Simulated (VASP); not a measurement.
# YTiO3: structure and properties in VASP, part 5 of 7

Aim: relax YTiO3 with r2SCAN, compute its properties on that cell and hold them against experiment. The start is a cell from a database of measured crystal structures.

VASP 6.6.1, plane waves and PAW; the level of theory is named at each step.

Still holding for the runs below: This run has no spin polarisation, although Ti can carry a moment.

So far. Step 9 (Volume scan with r2SCAN (run 4)): The pressure falls from 4.36 to -0.01 GPa. Step 9 (Volume scan with r2SCAN (run 4)): The run ends at a pressure of -0.01 GPa, with forces up to 0.0076 eV/Å.

### 10. Volume scan with r2SCAN (run 5)

Level of this step: r2SCAN, no spin polarisation; plane waves and PAW (Y_sv, Ti_sv, O) (VASP).

Input file INCAR:

```
SYSTEM = YTiO3
PREC = Accurate
ENCUT = 520
EDIFF = 1E-06
NELM = 100
ISMEAR = 0
SIGMA = 0.05
LREAL = .FALSE.
ALGO = Normal
METAGGA = R2SCAN
LASPH = .TRUE.
NBANDS = 102
LORBIT = 11
LWAVE = .FALSE.
LCHARG = .FALSE.
KPAR = 8
ISIF = 2
```

Input file POSCAR:

```
YTiO3
1.0
    5.6935404084      0.0000000000      0.0000000000
    0.0000000000      7.6781856708      0.0000000000
    0.0000000000      0.0000000000      5.3394263744
Y Ti O
4 4 12
Direct
    0.0736439628      0.2500000000      0.9804170604
    0.4263560372      0.7500000000      0.4804170604
    0.5736439628      0.2500000000      0.5195829396
    0.9263560372      0.7500000000      0.0195829396
    0.5000000000      0.0000000000      0.0000000000
    0.0000000000      0.0000000000      0.5000000000
    0.0000000000      0.5000000000      0.5000000000
    0.5000000000      0.5000000000      0.0000000000
    0.4624228370      0.2500000000      0.1111605575
    0.0375771630      0.7500000000      0.6111605575
    0.9624228370      0.2500000000      0.3888394425
    0.5375771630      0.7500000000      0.8888394425
    0.3018399079      0.0570166508      0.6897444605
    0.1981600921      0.9429833492      0.1897444605
    0.8018399079      0.4429833492      0.8102555395
    0.6981600921      0.5570166508      0.3102555395
    0.6981600921      0.9429833492      0.3102555395
    0.8018399079      0.0570166508      0.8102555395
    0.1981600921      0.5570166508      0.1897444605
    0.3018399079      0.4429833492      0.6897444605
```

Input file KPOINTS:

```
Automatic mesh
0
Gamma
5 4 5
0 0 0
```

Potentials, in the order of the species: Y_sv, Ti_sv and O (PBE family, release 64).

Started as:

```console
$ mpirun -np 8 vasp_std
```

What it wrote:

```text
[... set-up lines as in an earlier step ...]
 entering main loop
       N       E                     dE             d eps       ncg     rms          rms(c)
DAV:   1     0.208314531912E+04    0.20831E+04   -0.82930E+04  5580   0.185E+03
DAV:   2     0.533494946617E+02   -0.20298E+04   -0.19173E+04  5644   0.559E+02
DAV:   3    -0.326763385424E+03   -0.38011E+03   -0.37155E+03  6688   0.219E+02
DAV:   4    -0.359390862236E+03   -0.32627E+02   -0.32296E+02  8552   0.635E+01
[...]
DAV:  14    -0.274816585676E+03   -0.13897E-04   -0.47494E-05  7288   0.256E-02    0.133E-02
DAV:  15    -0.274816590651E+03   -0.49754E-05   -0.10965E-05  6976   0.138E-02    0.105E-02
DAV:  16    -0.274816589837E+03    0.81416E-06   -0.26215E-06  4928   0.639E-03
   1 F= -.27481659E+03 E0= -.27480707E+03  d E =-.190403E-01
```

The job ended after 3.3 min (8 MPI ranks of Intel Xeon 6975P-C (Granite Rapids), shared host; peak memory 5.3 GiB).

From OUTCAR (step 10):

```text
  Total       -6.0330023     -5.6340763     -5.6259235      0.0000000      0.0000000     -0.0000000
  in kB      -41.4103076    -38.6720941    -38.6161334      0.0000000      0.0000000     -0.0000000
  external PRESSURE =     -39.5661784 kB  Pullay stress =       0.0000000 kB

 POSITION                                       TOTAL-FORCE (eV/Angst)
 -----------------------------------------------------------------------------------
      0.41929      1.91955      5.23486         0.005256      0.000000      0.018539
      2.42748      5.75864      2.56515        -0.005256      0.000000      0.018539
      3.26607      1.91955      2.77427         0.005256     -0.000000     -0.018539
      5.27425      5.75864      0.10456        -0.005256     -0.000000     -0.018539
      2.84677      0.00000      0.00000        -0.000000      0.000000      0.000000
      0.00000      0.00000      2.66971        -0.000000      0.000000      0.000000
      0.00000      3.83909      2.66971        -0.000000      0.000000      0.000000
      2.84677      3.83909      0.00000        -0.000000      0.000000      0.000000
      2.63282      1.91955      0.59353        -0.039677      0.000000     -0.011574
      0.21395      5.75864      3.26325         0.039677      0.000000     -0.011574
      5.47959      1.91955      2.07618        -0.039677      0.000000      0.011574
      3.06072      5.75864      4.74589         0.039677     -0.000000      0.011574
      1.71854      0.43778      3.68284         0.007043      0.017783      0.028747
      1.12823      7.24040      1.01313        -0.007043     -0.017783      0.028747
[...]
-----------------------------------------------------------------------------------
    total drift:                                0.000000      0.000000     -0.000000

  FREE ENERGIE OF THE ION-ELECTRON SYSTEM (eV)
  ---------------------------------------------------
  free  energy   TOTEN  =      -274.8165898370 eV

  energy  without entropy=     -274.7975495080  energy(sigma->0) =     -274.80706967

[... 1 part as in an earlier step ...]

[... 2 further parts left out ...]
[key lines of the parts left out:]
E-fermi :   7.9507
```

The pressure falls from -0.01 to -3.96 GPa.

The run ends at a pressure of -3.96 GPa, with forces up to 0.041 eV/Å.

### 11. Volume scan with r2SCAN (run 6)

INCAR is that of step 10.

Changes to POSCAR since step 10:

```diff
@@ -2,5 +2,5 @@
 1.0
-    5.6935404084      0.0000000000      0.0000000000
-    0.0000000000      7.6781856708      0.0000000000
-    0.0000000000      0.0000000000      5.3394263744
+    5.7305124859      0.0000000000      0.0000000000
+    0.0000000000      7.7280454164      0.0000000000
+    0.0000000000      0.0000000000      5.3740989458
 Y Ti O
```

KPOINTS is that of step 10.

Started as:

```console
$ mpirun -np 8 vasp_std
```

What it wrote:

```text
[... set-up lines as in an earlier step ...]
 entering main loop
       N       E                     dE             d eps       ncg     rms          rms(c)
DAV:   1     0.205200577931E+04    0.20520E+04   -0.82991E+04  5580   0.183E+03
DAV:   2     0.506462267708E+02   -0.20014E+04   -0.18932E+04  5608   0.554E+02
DAV:   3    -0.327258340690E+03   -0.37790E+03   -0.36916E+03  6632   0.217E+02
DAV:   4    -0.359490064711E+03   -0.32232E+02   -0.31879E+02  8528   0.631E+01
[...]
DAV:  14    -0.274658731193E+03   -0.11738E-04   -0.49291E-05  7056   0.259E-02    0.110E-02
DAV:  15    -0.274658734355E+03   -0.31622E-05   -0.97148E-06  6800   0.130E-02    0.727E-03
DAV:  16    -0.274658734030E+03    0.32547E-06   -0.15084E-06  4048   0.502E-03
   1 F= -.27465873E+03 E0= -.27464883E+03  d E =-.197989E-01
```

Wall time 3.1 min (8 MPI ranks); peak memory 5.7 GiB.

OUTCAR, selected parts (step 11):

```text
  Total      -11.7178964    -10.7919041    -10.9461041      0.0000000      0.0000000      0.0000000
  in kB      -78.8844586    -72.6507116    -73.6887803      0.0000000      0.0000000      0.0000000
  external PRESSURE =     -75.0746502 kB  Pullay stress =       0.0000000 kB

 POSITION                                       TOTAL-FORCE (eV/Angst)
 -----------------------------------------------------------------------------------
      0.42202      1.93201      5.26886         0.013033      0.000000      0.029616
      2.44324      5.79603      2.58181        -0.013033      0.000000      0.029616
      3.28727      1.93201      2.79229         0.013033      0.000000     -0.029616
      5.30849      5.79603      0.10524        -0.013033      0.000000     -0.029616
      2.86526      0.00000      0.00000         0.000000      0.000000      0.000000
      0.00000      0.00000      2.68705         0.000000      0.000000      0.000000
      0.00000      3.86402      2.68705         0.000000      0.000000      0.000000
      2.86526      3.86402      0.00000         0.000000      0.000000      0.000000
      2.64992      1.93201      0.59739        -0.075882      0.000000     -0.019692
      0.21534      5.79603      3.28444         0.075882      0.000000     -0.019692
      5.51518      1.93201      2.08966        -0.075882      0.000000      0.019692
      3.08059      5.79603      4.77671         0.075882      0.000000      0.019692
      1.72970      0.44063      3.70675         0.012425      0.033406      0.055159
      1.13556      7.28742      1.01971        -0.012425     -0.033406      0.055159
[...]
-----------------------------------------------------------------------------------
    total drift:                                0.000000      0.000000      0.000000

  FREE ENERGIE OF THE ION-ELECTRON SYSTEM (eV)
  ---------------------------------------------------
  free  energy   TOTEN  =      -274.6587340298 eV

  energy  without entropy=     -274.6389351155  energy(sigma->0) =     -274.64883457

[... 1 part as in an earlier step ...]

[... 2 further parts left out ...]
[key lines of the parts left out:]
E-fermi :   7.7340
```

The pressure falls from -3.96 to -7.51 GPa.

The run ends at a pressure of -7.51 GPa, with forces up to 0.078 eV/Å.

### 12. Volume scan with r2SCAN (run 7)

A prediction first. A parabola through the 6 pressures of evenly scaled cells so far, P = -0.02 -208.4 t +458 t² GPa with t = ln(V/V₁) and V₁ the volume at scale 1, gives -10.62 GPa at t = +0.0583.

INCAR is that of step 11.

Changes to POSCAR since step 11:

```diff
@@ -2,5 +2,5 @@
 1.0
-    5.7305124859      0.0000000000      0.0000000000
-    0.0000000000      7.7280454164      0.0000000000
-    0.0000000000      0.0000000000      5.3740989458
+    5.7670135496      0.0000000000      0.0000000000
+    0.0000000000      7.7772699627      0.0000000000
+    0.0000000000      0.0000000000      5.4083297983
 Y Ti O
```

KPOINTS is that of step 11.

Started as:

```console
$ mpirun -np 8 vasp_std
```

What it wrote:

```text
[... set-up lines as in an earlier step ...]
 entering main loop
       N       E                     dE             d eps       ncg     rms          rms(c)
DAV:   1     0.204540831924E+04    0.20454E+04   -0.82956E+04  5580   0.183E+03
DAV:   2     0.449930547955E+02   -0.20004E+04   -0.18911E+04  5642   0.552E+02
DAV:   3    -0.327442686996E+03   -0.37244E+03   -0.36450E+03  6612   0.216E+02
DAV:   4    -0.359382293132E+03   -0.31940E+02   -0.31590E+02  8472   0.629E+01
[...]
DAV:  14    -0.274404706179E+03   -0.10724E-04   -0.57488E-05  6912   0.269E-02    0.134E-02
DAV:  15    -0.274404707980E+03   -0.18002E-05   -0.15828E-05  6776   0.164E-02    0.681E-03
DAV:  16    -0.274404707717E+03    0.26251E-06   -0.29263E-06  4912   0.752E-03
   1 F= -.27440471E+03 E0= -.27439443E+03  d E =-.205636E-01
```

It took 3.1 min on 8 MPI ranks; peak memory 5.7 GiB.

OUTCAR, selected parts (step 12):

```text
  Total      -17.0625780    -15.6338282    -15.9427831      0.0000000      0.0000000      0.0000000
  in kB     -112.6974059   -103.2605909   -105.3012209      0.0000000      0.0000000      0.0000000
  external PRESSURE =    -107.0864059 kB  Pullay stress =       0.0000000 kB

 POSITION                                       TOTAL-FORCE (eV/Angst)
 -----------------------------------------------------------------------------------
      0.42471      1.94432      5.30242         0.019653     -0.000000      0.040203
      2.45880      5.83295      2.59825        -0.019653     -0.000000      0.040203
      3.30821      1.94432      2.81008         0.019653     -0.000000     -0.040203
      5.34231      5.83295      0.10591        -0.019653     -0.000000     -0.040203
      2.88351      0.00000      0.00000         0.000000     -0.000000     -0.000000
      0.00000      0.00000      2.70416         0.000000     -0.000000     -0.000000
      0.00000      3.88863      2.70416         0.000000     -0.000000     -0.000000
      2.88351      3.88863      0.00000         0.000000     -0.000000     -0.000000
      2.66680      1.94432      0.60119        -0.109652     -0.000000     -0.026736
      0.21671      5.83295      3.30536         0.109652     -0.000000     -0.026736
      5.55031      1.94432      2.10297        -0.109652     -0.000000      0.026736
      3.10021      5.83295      4.80714         0.109652     -0.000000      0.026736
      1.74071      0.44343      3.73037         0.017941      0.048569      0.079762
      1.14279      7.33384      1.02620        -0.017941     -0.048569      0.079762
[...]
-----------------------------------------------------------------------------------
    total drift:                                0.000000      0.000000      0.000000

  FREE ENERGIE OF THE ION-ELECTRON SYSTEM (eV)
  ---------------------------------------------------
  free  energy   TOTEN  =      -274.4047077171 eV

  energy  without entropy=     -274.3841441566  energy(sigma->0) =     -274.39442594

[... 1 part as in an earlier step ...]

[... 2 further parts left out ...]
[key lines of the parts left out:]
E-fermi :   7.5238
```

The pressure falls from -7.51 to -10.71 GPa. The parabola predicted -10.62 GPa, +0.09 GPa off.

### 13. Comparing the runs

Times are for 8 MPI ranks of Intel Xeon 6975P-C (Granite Rapids), shared host. Results by setting:

| no. | volume scale | energy above the lowest point (meV/atom) | pressure (GPa) | time | memory (GiB) |
| --- | --- | --- | --- | --- | --- |
| 1 | 0.94 | 30.73 | 14.64 | 3.1 min | 5.3 |
| 2 | 0.96 | 13.4 | 9.228 | 2.9 min | 5.4 |
| 3 | 0.98 | 3.4 | 4.364 | 2.9 min | 5.4 |
| 4 | 1 | 0 | -0.01396 | 3.1 min | 5.3 |
| 5 | 1.02 | 2.54 | -3.957 | 3.3 min | 5.3 |
| 6 | 1.04 | 10.45 | -7.507 | 3.1 min | 5.7 |
| 7 | 1.06 | 23.17 | -10.71 | 3.1 min | 5.7 |

### 14. Fit for r2SCAN

This step: Birch-Murnaghan fit, r2SCAN; plane waves and PAW (VASP 6.6.1).

This step runs nothing: it gathers the runs above.

This step gave:

| Item | Value |
| --- | --- |
| pressure derivative of the bulk modulus | 4.230 |
| r.m.s. error of the fit | 2.94e-6 eV/atom |
| minimum inside the sampled range | yes |
| bulk modulus | 207.0 GPa |
| equilibrium volume of the fit | 11.45 Å³/atom |

Table of energy above the fitted minimum by volume:

```
volume (Å³/atom)  energy above the fitted minimum (eV/atom)
          10.756                                     0.0307
          10.984                                     0.0134
          11.213                                    0.00341
          11.442                                     8.4e-6
          11.671                                    0.00255
          11.900                                     0.0105
          12.129                                     0.0232
```

The fitted volume lies +0.11 % from the relaxed one. At a finite cutoff and mesh the minimum of the energy and the zero of the stress don't quite coincide, and the relaxation stops at a threshold. The atoms bear forces along the scan, since they were held; freeing them would lower the modulus.

(Continued in part 6 of 7.)

[Lines on the potential files, build, host, timing and source positions are cut from VASP's logs without a mark.]

[Logs are printed without paths, hosts, clocks, repeated set-up lines and the standing remarks that a program may print on its own settings, such as how far it seeks lower states.]

[Hosts, paths, dates, database ids (printed as entryN), source tags and the programs' standing remarks are cut or masked in the printed files.]

[In band tables of VASP the shares of atoms and orbitals are scaled to a sum of 1 inside the atoms' spheres.]
